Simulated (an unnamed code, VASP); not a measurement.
**One calculation of Al4P, two programs**

Contents of INCAR:

```
SYSTEM = Al4P
ALGO     = Normal         ! electronic algorithm
EDIFF    = 1E-6           ! SCF threshold, eV
EDIFFG   = -0.04          ! ionic threshold
ENCUT    = 600            ! plane-wave cutoff, eV
GGA      = PE             ! functional
IBRION   = 2              ! ionic algorithm
ISIF     = 3              ! what is computed and relaxed
ISMEAR   = 0              ! smearing method
LASPH    = .TRUE.         ! aspherical terms in the spheres
LCHARG   = .FALSE.        ! write CHGCAR
LREAL    = .FALSE.        ! projectors in reciprocal space
LWAVE    = .FALSE.        ! write WAVECAR
NELM     = 60             ! most SCF steps
NSW      = 90             ! ionic steps
PREC     = Accurate       ! precision mode
SIGMA    = 0.1            ! smearing width, eV
```

Contents of KPOINTS:

```
k-points
0
G
  4 4 4
  0 0 0
```

Contents of POSCAR:

```
Al4P
1.0
   -2.7104683300      2.7104683300      3.0444492600
    2.7104683300     -2.7104683300      3.0444492600
    2.7104683300      2.7104683300     -3.0444492600
Al P
4 1
Direct
    0.2674547900      0.2674547900      0.5349095900
    0.7325452100      0.7325452100      0.4650904100
    0.2674547900      0.7325452100      0.0000000000
    0.7325452100      0.2674547900      0.0000000000
    0.0000000000      0.0000000000      0.0000000000
```

Input for the unnamed code:

```yaml
crystal:
  lattice:
    - [-2.71046833, 2.71046833, 3.04444926]
    - [2.71046833, -2.71046833, 3.04444926]
    - [2.71046833, 2.71046833, -3.04444926]
  atoms:
    - { symbol: Al, position: [0.26745479, 0.26745479, 0.53490959] }
    - { symbol: Al, position: [0.73254521, 0.73254521, 0.46509041] }
    - { symbol: Al, position: [0.26745479, 0.73254521, 0.0] }
    - { symbol: Al, position: [0.73254521, 0.26745479, 0.0] }
    - { symbol: P, position: [0.0, 0.0, 0.0] }
basis:
  ecutwfc: 420
kpoints:
  mp_grid: { grid: [4, 4, 4] }
hamiltonian:
  xc: pbe
scf:
  occupations: { method: gaussian, width: 0.1 }
  lower_state_search: "off"
output:
  forces: true
  stress: true
  eigenvalues: true
relax:
  adjacent_minimum: "off"
  f_tol: 0.04
  max_steps: 70
  cell: { stress_tol: 0.4 }
```

Alike in both runs: task relaxation of cell and atoms; functional PBE; k mesh 4 × 4 × 4; occupations gaussian, width 0.1 eV; no spin polarisation.

|  | VASP | unnamed code |
| --- | --- | --- |
| version | VASP 6.6.1 | unnamed code |
| potentials or method | VASP PAW PBE potentials, release 64 (Al, P), cutoff 600 eV | scalar-relativistic, plane waves, PAW |
| valence electrons in the cell | 17 | 17 |

|  | VASP | unnamed code | unnamed code less VASP |
| --- | --- | --- | --- |
| gap on the k mesh at the Fermi level, each at its own relaxed structure (eV) | none | none | - |
| relaxed volume (Å³/atom) | 20.91 | 20.89 | -0.021 |
| relaxed cell length with the largest relative difference (Å) | 5.144 | 5.143 | -0.0015 |

A gap of «none» marks a metal or a gap that the smearing closes.

The k mesh is coarse, so the values compare programs but aren't converged. Noted on VASP's run: the volume moved by over 15 %; too few bands were computed for a metal, which may touch its energy and stress.

How long it took:

|  | unnamed code | VASP |
| --- | --- | --- |
| wall time | 11 s | not given |
| run on | 1 thread | 1 core |
| processor | Arm Neoverse V2 | Intel Xeon 6975P-C (Granite Rapids) |
| launch command | `dft run input.yaml --threads 1 --pin off --max-ram 2560MiB --backend cpu --events-out ev --progress --plain --runs-dir out` | `mpirun -np 1 vasp_std > vasp.out` |

Each time is that of a single run on a host shared with other jobs, which can slow it. The unnamed code's time covers its whole relaxation, of 9 steps. The unnamed code was a development build. These times show the scale of the cost.

Refining the calculation:

There is a warning in the output of the VASP run above:

```
Your highest band is occupied at some k-points! Unless you are
performing a calculation for an insulator or semiconductor, without
unoccupied bands, you have included TOO FEW BANDS!! Please increase
the parameter NBANDS in file INCAR to ensure that the highest band
is unoccupied at all k-points. It is always recommended to include
a few unoccupied bands to accelerate the convergence of
molecular-dynamics runs (even for insulators or semiconductors),
since the presence of unoccupied bands improves wavefunction
prediction and helps to suppress 'band-crossings'.
```

With 12 bands the highest one wasn't always empty. A run without an empty band can't tell whether further states should be occupied, and if they should, its results are off.

The run was repeated with this line in the INCAR, all else as before:

```
NBANDS = 18
```

The warning no longer appears.

|  | first run | second run |
| --- | --- | --- |
| relaxed volume per atom (Å³) | 20.91 | 20.91 |
| relaxed length of the first cell vector (Å) | 5.144 | 5.144 |

Here the values hardly move, which could only be known by checking.

Both runs used VASP 6.6.1, the later one in a build with local bug fixes.
